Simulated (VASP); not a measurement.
## TiO2: G0W0 quasiparticle levels with r2SCAN

Crystal: TiO2.

```
CELL_PARAMETERS angstrom
0.00000 2.39683 2.39683
2.39683 0.00000 2.39683
2.39683 2.39683 0.00000
ATOMIC_POSITIONS crystal
Ti 0.00000 0.00000 0.00000
O 0.25000 0.25000 0.25000
O 0.75000 0.75000 0.75000
```

* Program: VASP 6.6.1
* Task: G0W0 quasiparticle levels
* Functional: r2SCAN
* Potentials or basis: VASP PAW PBE potentials, release 64 (Ti_sv_GW, O_GW)
* Cutoff: 500 eV
* k mesh: 4 × 4 × 4
* Occupations: gaussian, width 0.01 eV
* Spin: no spin polarisation
* Dipole correction: no
* GW scheme: G0W0
* GW iterations: 1
* Cutoff of the response function: 60
* Frequency points: 48
* Empty bands: 36
* Further INCAR settings: ALGO = EVGW0; EDIFF = 1e-08; NBANDS = 48

| Item | Value |
| --- | --- |
| Band gap on the k mesh, mean-field level | 1.51 eV, indirect (least direct gap 2.21 eV) |
| Quasiparticle gap | 2.58 eV |
| Least direct quasiparticle gap | 3.22 eV |

Mean-field levels at points of the mesh, in eV from the valence-band top:
| k point | band 9 | band 10 | band 11 | band 12 | band 13 | band 14 | band 15 | band 16 |
| --- | --- | --- | --- | --- | --- | --- | --- | --- |
| (0.00, 0.00, 0.00) | -6.18 | -0.91 | -0.91 | -0.91 | 1.51 | 1.51 | 5.72 | 5.72 |
| (0.50, 0.00, 0.00) | -3.49 | -3.36 | -2.62 | -2.62 | 1.83 | 1.83 | 3.16 | 5.32 |
| (0.50, 0.50, 0.00) | -4.77 | -2.14 | -2.14 | 0.00 | 2.21 | 2.22 | 3.19 | 4.48 |

Run time: 5.2 min on 1 thread of AMD EPYC 7R13, with other jobs on the host, peak memory 0.23 GiB.

Caveat: the k points lie up to 0.57 Å⁻¹ apart; screening cutoff and mesh are small and nothing is extrapolated, so the quasiparticle values aren't converged. A k mesh can miss the band edges.

Follow-up:

The output of the VASP run above holds a warning:

```
Automatic setting of frequency mesh for GW failed. Frequency mesh
properly not suitable for determining QP energies. Consider
increasing number of kpoints.
```

The frequency grid, with NOMEGA = 48 and OMEGAMAX left to VASP, is too coarse for a Kohn–Sham gap of 1.51 eV. The warning speaks of k-points, but it appears when OMEGAMAX/NOMEGA is more than about half the Kohn–Sham gap, and a denser frequency grid ends it on the same k mesh.

The run was repeated with these lines in the INCAR, and nothing else changed:

```
NOMEGA = 96
OMEGAMAX = 30
```

The warning no longer appears. A third run, with NOMEGA = 192, tests whether that is enough.

|  | first run | second run | third run |
| --- | --- | --- | --- |
| quasiparticle gap (eV) | 2.58 | 2.35 | 2.35 |
| least direct quasiparticle gap (eV) | 3.22 | 2.98 | 2.97 |

The coarse grid made the gap 0.23 eV too wide. Refining further doesn't move it, so about 2.35 eV is the value to keep from these settings. The k mesh, the bands and the response cutoff are unchanged, so this says nothing about their convergence.

All runs used VASP 6.6.1, the later ones in a build with local bug fixes that don't change this comparison. The second took 281 s on one core of an Intel Xeon Platinum 8375C, on a shared host.

Launch command:

```sh
cat potpaw_PBE.64/Ti_sv_GW/POTCAR potpaw_PBE.64/O_GW/POTCAR > POTCAR
cp INCAR.step1 INCAR
mpirun -np 1 vasp_std > vasp.out
cp INCAR.step2 INCAR
mpirun -np 1 vasp_std > vasp.out
cp INCAR.step3 INCAR
mpirun -np 1 vasp_std > vasp.out
```
